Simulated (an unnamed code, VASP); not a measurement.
Eu3Si in VASP and in the unnamed code

```
Eu Si
1.0
     4.83791    0.00000    0.00000
     0.00000    4.83791    0.00000
     0.00000    0.00000    4.83791
Eu Si
3 1
Direct
  0.00000 0.50000 0.50000
  0.50000 0.50000 0.00000
  0.50000 0.00000 0.50000
  0.00000 0.00000 0.00000
```

Alike in both runs: task single point; functional PBE; k mesh 8 × 8 × 8; occupations gaussian, width 0.05 eV; collinear spin.

|  | VASP | unnamed code |
| --- | --- | --- |
| version | VASP 6.6.1 | unnamed code |
| potentials or method | VASP PAW PBE potentials, release 64 (Eu, Si), cutoff 520 eV | scalar-relativistic, plane waves, PAW |
| valence electrons in the cell | 55 | 55 |

```tsv
	VASP	unnamed code	unnamed code less VASP
pressure (GPa)	-0.2	0.0	+0.23
net moment per atom (μB)	5.42	5.42	+0.002
size of the moment on the site where the two differ most (μB)	6.68	6.99	+0.311
```

Site moments also hang on the region over which each program counts them.

Spin-orbit coupling is off throughout. Noted on VASP's run: too few bands were computed for a metal, which may touch its energy and stress.

Run times:

|  | VASP | unnamed code |
| --- | --- | --- |
| wall time | not given | 20 s |
| run on | 1 core | 2 threads |
| processor | Intel Xeon Platinum 8375C (Ice Lake) | Arm Neoverse V2 |
| launch command | `mpirun -np 1 vasp_std > vasp.out` | `dft run input.yaml --threads 2 --pin off --max-ram 2662MiB --backend cpu --events-out ev --progress --plain --runs-dir out` |

Each run was timed once on a host shared with other jobs, which can slow it. A run may also have computed things that aren't shown. The unnamed code was a development build. These times show the scale of the cost.

A second look at the settings:

There is a warning in the output of the VASP run above:

```
Your highest band is occupied at some k-points! Unless you are
performing a calculation for an insulator or semiconductor, without
unoccupied bands, you have included TOO FEW BANDS!! Please increase
the parameter NBANDS in file INCAR to ensure that the highest band
is unoccupied at all k-points. It is always recommended to include
a few unoccupied bands to accelerate the convergence of
molecular-dynamics runs (even for insulators or semiconductors),
since the presence of unoccupied bands improves wavefunction
prediction and helps to suppress 'band-crossings'.
```

With 40 bands the highest one wasn't always empty. A run without an empty band can't tell whether further states should be occupied, and if they should, its results are off.

So the calculation was run again with this line in the INCAR, all else as before:

```
NBANDS = 56
```

The warning no longer appears.

|  | first run | second run |
| --- | --- | --- |
| pressure (GPa) | -0.23 | -0.24 |
| size of the cell's net moment (μB) | 21.66 | 21.66 |

Here the values hardly move, which could only be known by checking.

Both runs used VASP 6.6.1, the later one in a build with local bug fixes.
